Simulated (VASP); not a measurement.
# GeB4P (F-43m) in VASP: further runs

Runs on GeB4P. Level: PBE. Tasks: single point, relaxation of cell and atoms.

Everything below comes from runs of VASP 6.6.1. Logs are shortened: lines on timing, memory, paths and dates and some standing lists are left out, and cuts for length are marked.

## 1. The cell of the first run

Symmetry: F-43m, No. 216, cubic system. Conventional cell: a = 6.202 Å, b = 6.202 Å, c = 6.202 Å, α = 90.00°, β = 90.00°, γ = 90.00°. Ge (site symmetry -43m) has 12 B at 2.54 Å and 4 P at 2.69 Å within 3.4 Å. B (site symmetry 3m) has 6 B at 1.86 to 2.53 Å and 3 Ge at 2.54 Å and 3 P at 2.61 Å within 2.7 Å. P (site symmetry -43m) has 12 B at 2.61 Å and 4 Ge at 2.69 Å within 3.4 Å.

The cell was generated, and may not be a known phase.

## 2. Single point, PBE

Input file INCAR:

```
PREC = Accurate
ENCUT = 500
EDIFF = 1E-6
ISMEAR = 0
SIGMA = 0.1
LREAL = F
LASPH = T
NELM = 120
ALGO = Normal
ISIF = 2
LWAVE = F
LCHARG = F
GGA = PE
NBANDS = 24
GGA_COMPAT = F
```

Input file KPOINTS:

```
Automatic mesh
0
Gamma
  10 10 10
```

Input file POSCAR:

```
GeB4P
1.0
    0.0000000000      3.1009862087      3.1009862087
    3.1009862087      0.0000000000      3.1009862087
    3.1009862087      3.1009862087      0.0000000000
Ge B P
1 4 1
Direct
    0.0000000000      0.0000000000      0.0000000000
    0.3558314883      0.3558314883      0.3558314883
    0.9325055350      0.3558314883      0.3558314883
    0.3558314883      0.3558314883      0.9325055350
    0.3558314883      0.9325055350      0.3558314883
    0.7500000000      0.7500000000      0.7500000000
```

Potentials or basis: VASP PAW PBE potentials, release 64 (Ge_d, B, P).

On the command line:

```
$ cat potpaw_PBE.64/Ge_d/POTCAR potpaw_PBE.64/B/POTCAR potpaw_PBE.64/P/POTCAR > POTCAR
$ mpirun -np 1 vasp_std > vasp.out
```

OUTCAR:

```text
PREC = Accurate
   ENCUT = 500
   EDIFF = 1E-6
   ISMEAR = 0
   LREAL = F
   LASPH = T
   NELM = 120
   ISIF = 2
   GGA = PE

 ion  position               nearest neighbor table
   1  0.000  0.000  0.000-   3 2.54   4 2.54   5 2.54   2 2.54   2 2.54   2 2.54   3 2.54   5 2.54
                             4 2.54   3 2.54   4 2.54   5 2.54   6 2.69   6 2.69   6 2.69   6 2.69
   2  0.356  0.356  0.356-   3 1.86   4 1.86   5 1.86   1 2.54   1 2.54   1 2.54
   3  0.933  0.356  0.356-   2 1.86   4 1.86   5 1.86   1 2.54   1 2.54   1 2.54
   4  0.356  0.356  0.933-   2 1.86   3 1.86   5 1.86   1 2.54   1 2.54   1 2.54
   5  0.356  0.933  0.356-   2 1.86   3 1.86   4 1.86   1 2.54   1 2.54   1 2.54
   6  0.750  0.750  0.750-   1 2.69   1 2.69   1 2.69   1 2.69

  LATTYP: Found a face centered cubic cell.
 ALAT       =     6.2019724174

  Lattice vectors:

 A1 = (   0.0000000000,   3.1009862087,   3.1009862087)
 A2 = (   3.1009862087,   0.0000000000,   3.1009862087)
 A3 = (   3.1009862087,   3.1009862087,   0.0000000000)

Analysis of symmetry for initial positions (statically):
=====================================================================
 Subroutine PRICEL returns:
 Original cell was already a primitive cell.

 Routine SETGRP: Setting up the symmetry group for a
 face centered cubic supercell.

 Subroutine GETGRP returns: Found 24 space group operations
 (whereof 24 operations were pure point group operations)
 out of a pool of 48 trial point group operations.

The static configuration has the point symmetry T_d .

Analysis of symmetry for dynamics (positions and initial velocities):
=====================================================================
 Subroutine PRICEL returns:
 Original cell was already a primitive cell.

 Routine SETGRP: Setting up the symmetry group for a
 face centered cubic supercell.

 Subroutine GETGRP returns: Found 24 space group operations
 (whereof 24 operations were pure point group operations)
 out of a pool of 48 trial point group operations.

The dynamic configuration has the point symmetry T_d .

 Subroutine INISYM returns: Found 24 space group operations
 (whereof 24 operations are pure point group operations),
 and found     1 'primitive' translations

----------------------------------------------------------------------------------------

                                     Primitive cell

[... 99 lines left out ...]
   LREAL  =      F    real-space projection
   EDIFFG = 0.1E-04   stopping-criterion for IOM
   NSW    =      0    number of steps for IOM
   IBRION =     -1    ionic relax: 0-MD 1-quasi-New 2-CG
   NFREE  =      0    steps in history (QN), initial steepest desc. (CG)
   ISIF   =      2    stress and relaxation
   ISYM   =      2    0-nonsym 1-usesym 2-fastsym
   POTIM  = 0.5000    time-step for ionic-motion
   TEBEG  =    0.0;   TEEND  =   0.0 temperature during run
   PSTRESS=    0.0 pullay stress
   NELECT =      31.0000    total number of electrons
   NUPDOWN=      -1.0000    fix difference up-down
   EMIN   =  10.00;   EMAX   =-10.00  energy-range for DOS
   EFERMI =   0.00;   METHOD = LEGACY
   ISMEAR =     0;   SIGMA  =   0.10  broadening in eV -4-tet -1-fermi 0-gaus
   EFERMI_NEDOS =   21; number of points for ismear=-14 and -15
   IALGO  =     38    algorithm
   IMIX   =      4    mixing-type and parameters
     AMIX     =   0.40;   BMIX     =  1.00
     AMIX_MAG =   1.60;   BMIX_MAG =  1.00
  volume/ion in A,a.u.               =       9.94        67.08
  Fermi-wavevector in a.u.,A,eV,Ry     =   1.316292  2.487431 23.573788  1.732625
  Thomas-Fermi vector in A             =   2.446414
   LORBIT       =      0    0 simple, 1 ext, 2 COOP (PROOUT), +10 PAW based schemes
   GGA     = PE    functional components
   LHFCALC =     F    Hartree Fock is set to
   AEXX    =    0.0000 exact exchange contribution
   IVDW    =     0    specifies the selected vdW correction
   LEPSILON=     F    determine dielectric tensor
   LRPA    =     F    only Hartree local field effects (RPA)
 non-spin polarized calculation
 Gauss-broadening in eV      SIGMA  =   0.10
  energy-cutoff  :      500.00
  volume of cell :       59.64
 maximum number of plane-waves:      1528
   NGX = 15   NGY = 15   NGZ = 15

 number of electron      30.9999984 magnetization

 Free energy of the ion-electron system (eV)
  ---------------------------------------------------
  ext. energy  EPLUGINS =         0.00000000
  ---------------------------------------------------
  free energy    TOTEN  =       -27.31795335 eV

  energy without entropy =      -27.30425927  energy(sigma->0) =      -27.31110631

 E-fermi :   8.3332     XC(G=0): -11.9799

 val. band max:        8.3262080632   @ k =  -0.3000   0.1000   0.0000
 cond. band min:       8.3574274549   @ k =   0.2000   0.1000   0.0000
 fundamental gap:      0.0312193918
 Fermi energy:         8.3332284711

 k-point     1 :       0.0000    0.0000    0.0000
  band No.  band energies     occupation
      1     -16.5179      2.00000
      2     -16.5179      2.00000
      3     -16.5179      2.00000
      4     -16.5056      2.00000
      5     -16.5056      2.00000
      6      -7.8171      2.00000
[... 637 lines left out ...]
     23      13.1326      0.00000
     24      13.7583      0.00000

 [... further k-points ...]

------------------------ aborting loop because EDIFF is reached ----------------------------------------

  FORCE on cell =-STRESS in cart. coord.  units (eV):
  Direction    XX          YY          ZZ          XY          YZ          ZX
  --------------------------------------------------------------------------------------
  -------------------------------------------------------------------------------------
  Total        0.0061518      0.0061518      0.0061518      0.0000000      0.0000000      0.0000000
  in kB        0.1652662      0.1652662      0.1652662      0.0000000      0.0000000      0.0000000
  external PRESSURE =       0.1652662 kB  Pullay stress =       0.0000000 kB

 VOLUME and BASIS-vectors are now :
 -----------------------------------------------------------------------------
  energy-cutoff  :      500.00
  volume of cell :       59.64
      direct lattice vectors                 reciprocal lattice vectors
     0.000000000  3.100986209  3.100986209    -0.161239027  0.161239027  0.161239027
     3.100986209  0.000000000  3.100986209     0.161239027 -0.161239027  0.161239027
     3.100986209  3.100986209  0.000000000     0.161239027  0.161239027 -0.161239027

 POSITION                                       TOTAL-FORCE (eV/Angst)
 -----------------------------------------------------------------------------------
      0.00000      0.00000      0.00000        -0.000000     -0.000000     -0.000000
      2.20686      2.20686      2.20686         0.004704      0.004704      0.004704
      2.20686      3.99512      3.99512         0.004704     -0.004704     -0.004704
      3.99512      3.99512      2.20686        -0.004704     -0.004704      0.004704
      3.99512      2.20686      3.99512        -0.004704      0.004704     -0.004704
      4.65148      4.65148      4.65148        -0.000000     -0.000000     -0.000000
 -----------------------------------------------------------------------------------
    total drift:                               -0.000001     -0.000001     -0.000001

  FREE ENERGIE OF THE ION-ELECTRON SYSTEM (eV)
  ---------------------------------------------------
  free  energy   TOTEN  =       -27.3179533533 eV

  energy  without entropy=      -27.3042592695  energy(sigma->0) =      -27.31110631
```

OSZICAR:

```text
N       E                     dE             d eps       ncg     rms          rms(c)
DAV:   1     0.182681348771E+03    0.18268E+03   -0.13575E+04  2792   0.231E+03
DAV:   2    -0.414841457590E+01   -0.18683E+03   -0.17337E+03  2592   0.611E+02
DAV:   3    -0.280212988690E+02   -0.23873E+02   -0.23323E+02  2760   0.106E+02
DAV:   4    -0.287547659547E+02   -0.73347E+00   -0.72947E+00  2752   0.189E+01
DAV:   5    -0.287715559081E+02   -0.16790E-01   -0.16786E-01  2920   0.310E+00    0.710E+00
DAV:   6    -0.273330060527E+02    0.14385E+01   -0.27685E+00  3520   0.120E+01    0.350E+00
DAV:   7    -0.273256962938E+02    0.73098E-02   -0.51212E-01  2800   0.350E+00    0.224E+00
DAV:   8    -0.273189830664E+02    0.67132E-02   -0.27051E-02  2904   0.129E+00    0.724E-01
DAV:   9    -0.273180578534E+02    0.92521E-03   -0.36853E-03  2816   0.432E-01    0.217E-01
DAV:  10    -0.273179490313E+02    0.10882E-03   -0.75245E-04  2792   0.176E-01    0.437E-02
DAV:  11    -0.273179514098E+02   -0.23785E-05   -0.41746E-05  2888   0.497E-02    0.223E-02
DAV:  12    -0.273179537587E+02   -0.23489E-05   -0.32885E-06  2312   0.224E-02    0.444E-03
DAV:  13    -0.273179533533E+02    0.40538E-06   -0.83397E-07  1864   0.136E-02
   1 F= -.27317953E+02 E0= -.27311106E+02  d E =-.136941E-01
```

stdout:

```text
POSCAR found type information on POSCAR GeB P
 POSCAR found :  3 types and       6 ions
 scaLAPACK will be used
 LDA part: xc-table for (Slater+PW92), standard interpolation
 POSCAR, INCAR and KPOINTS ok, starting setup
 FFT: planning ... GRIDC
 FFT: planning ... GRID_SOFT
 FFT: planning ... GRID
 WAVECAR not read
 entering main loop
```

Run time: 39 s. Hardware: 1 thread of Intel Xeon (Emerald Rapids), shared host; peak memory 0.21 GiB.

Results:

* Free energy: -27.3180 eV
* Pressure: 0.0 GPa
* Largest force: 0.008 eV/Å
* Band gap on the k mesh: zero (an odd number of electrons rules out a gap without spin polarisation)

Forces on the atoms (eV/Å):
```
Ge   0.000  0.000  0.000
B    0.005  0.005  0.005
B    0.005 -0.005 -0.005
B   -0.005 -0.005  0.005
B   -0.005  0.005 -0.005
P    0.000  0.000  0.000
```

Levels at points of the mesh, in eV from the Fermi level:
```tsv
k point	band 13	band 14	band 15	band 16	band 17	band 18	band 19	band 20
(0.00, 0.00, 0.00)	-3.83	-3.83	-3.56	-2.00	-2.00	-1.11	-1.11	-1.11
(0.50, 0.00, 0.00)	-5.38	-0.68	-0.07	0.50	0.50	1.84	1.84	3.97
(0.50, 0.50, 0.00)	0.11	0.23	0.27	0.27	1.81	2.31	2.48	2.48
```

Caveat: an odd number of electrons without spin polarisation forces a metal; a magnetic or distorted state may lie lower.

## 3. Relaxation of cell and atoms, PBE

This run uses another cell than the first one, of 10.50 Å³/atom.

Input file INCAR:

```
PREC = Accurate
ENCUT = 500
EDIFF = 1E-7
ISMEAR = 0
SIGMA = 0.1
LREAL = False
LASPH = True
NELM = 120
ALGO = Normal
ISIF = 3
LWAVE = False
LCHARG = False
GGA = PE
IBRION = 2
NSW = 90
EDIFFG = -0.04
GGA_COMPAT = False
NELMIN = 4
```

Input file KPOINTS:

```
Automatic mesh
0
Gamma
  6 6 6
```

Input file POSCAR:

```
GeB4P
1.0
    0.0000000000      3.1584010123      3.1584010123
    3.1584010123      0.0000000000      3.1584010123
    3.1584010123      3.1584010123      0.0000000000
Ge B P
1 4 1
Direct
    0.0000000000      0.0000000000      0.0000000000
    0.6506180581      0.6506180581      0.0481458256
    0.6506180581      0.0481458256      0.6506180581
    0.0481458256      0.6506180581      0.6506180581
    0.6506180581      0.6506180581      0.6506180581
    0.2500000000      0.2500000000      0.2500000000
```

Potentials or basis: VASP PAW PBE potentials, release 64 (Ge_d, B, P).

On the command line:

```
$ cat potpaw_PBE.64/Ge_d/POTCAR potpaw_PBE.64/B/POTCAR potpaw_PBE.64/P/POTCAR > POTCAR
$ mpirun -np 1 vasp_std > vasp.out
```

It took 88 s on 1 thread of Intel Xeon (Emerald Rapids), shared host; peak memory 0.22 GiB.

The run converged. Its results:

```
Free energy                           : -27.3522 eV
Relaxed volume                        : 10.02 Å³/atom
Relaxed cell                          : a = 4.397 Å, b = 4.397 Å, c = 4.397 Å, α = 60.00°, β = 60.00°, γ = 60.00°
Space group after relaxing (to 0.1 Å) : F-43m (No. 216)
Energy gained by relaxing             : 10.5 meV/atom
Ionic steps                           : 5
Pressure after relaxing               : -0.2 GPa
Largest force after relaxing          : 0.033 eV/Å
```

Forces on the atoms (eV/Å):
```
Ge   0.000  0.000  0.000
B   -0.019 -0.019  0.019
B   -0.019  0.019 -0.019
B    0.019 -0.019 -0.019
B    0.019  0.019  0.019
P    0.000  0.000  0.000
```

The path:
| step | energy change (eV) | largest force (eV/Å) | pressure (GPa) | volume (Å³) |
| --- | --- | --- | --- | --- |
| 1 | 0.0000 | 0.5184 | -0.73 | 63.01 |
| 2 | -0.0362 | 0.1386 | -2.30 | 62.58 |
| 3 | -0.0433 | 0.1022 | -3.32 | 62.24 |
| 4 | -0.0629 | 0.0409 | -0.56 | 60.36 |
| 5 | -0.0632 | 0.0326 | -0.16 | 60.11 |

Final structure:
```
Ge B P
1.0
     0.00000    3.10907    3.10907
     3.10907    0.00000    3.10907
     3.10907    3.10907    0.00000
Ge B P
1 4 1
Direct
  0.00000 0.00000 0.00000
  0.64519 0.64519 0.06444
  0.64519 0.06444 0.64519
  0.06444 0.64519 0.64519
  0.64519 0.64519 0.64519
  0.25000 0.25000 0.25000
```

Levels at points of the mesh, in eV from the Fermi level:
| k point | band 13 | band 14 | band 15 | band 16 | band 17 | band 18 | band 19 |
| --- | --- | --- | --- | --- | --- | --- | --- |
| (0.00, 0.00, 0.00) | -3.75 | -3.75 | -3.41 | -1.91 | -1.91 | -1.07 | -1.07 |
| (0.50, 0.00, 0.00) | -5.29 | -0.67 | -0.06 | 0.57 | 0.57 | 1.89 | 1.89 |
| (0.50, 0.50, 0.00) | 0.14 | 0.22 | 0.25 | 0.25 | 1.77 | 2.29 | 2.50 |

Caveat: the highest band isn't always empty, so the run may have too few bands.

The gap in the log of VASP goes by the Fermi energy; the results here count the filled bands.

A closer look at the VASP input:

The output of one of the VASP runs behind these results (GeB4P, PBE, 6×6×6 mesh) holds a warning:

```
Your highest band is occupied at some k-points! Unless you are
performing a calculation for an insulator or semiconductor, without
unoccupied bands, you have included TOO FEW BANDS!! Please increase
the parameter NBANDS in file INCAR to ensure that the highest band
is unoccupied at all k-points. It is always recommended to include
a few unoccupied bands to accelerate the convergence of
molecular-dynamics runs (even for insulators or semiconductors),
since the presence of unoccupied bands improves wavefunction
prediction and helps to suppress 'band-crossings'.
```

With 19 bands the highest one wasn't always empty. A run without an empty band can't tell whether further states should be occupied, and if they should, its results are off.

So the calculation was run again with this line in the INCAR, all else as before:

```
NBANDS = 27
```

The warning no longer appears.

|  | first run | second run |
| --- | --- | --- |
| energy per atom, σ → 0 (eV) | -4.5578 | -4.5594 |
| relaxed volume per atom (Å³) | 10.02 | 10.01 |
| relaxed length of the first cell vector (Å) | 4.397 | 4.396 |

Here the values hardly move, which could only be known by checking.

Both runs used VASP 6.6.1, the later one in a build with local bug fixes. The second took 60 s on one core of an Intel Xeon 6975P-C, on a shared host.
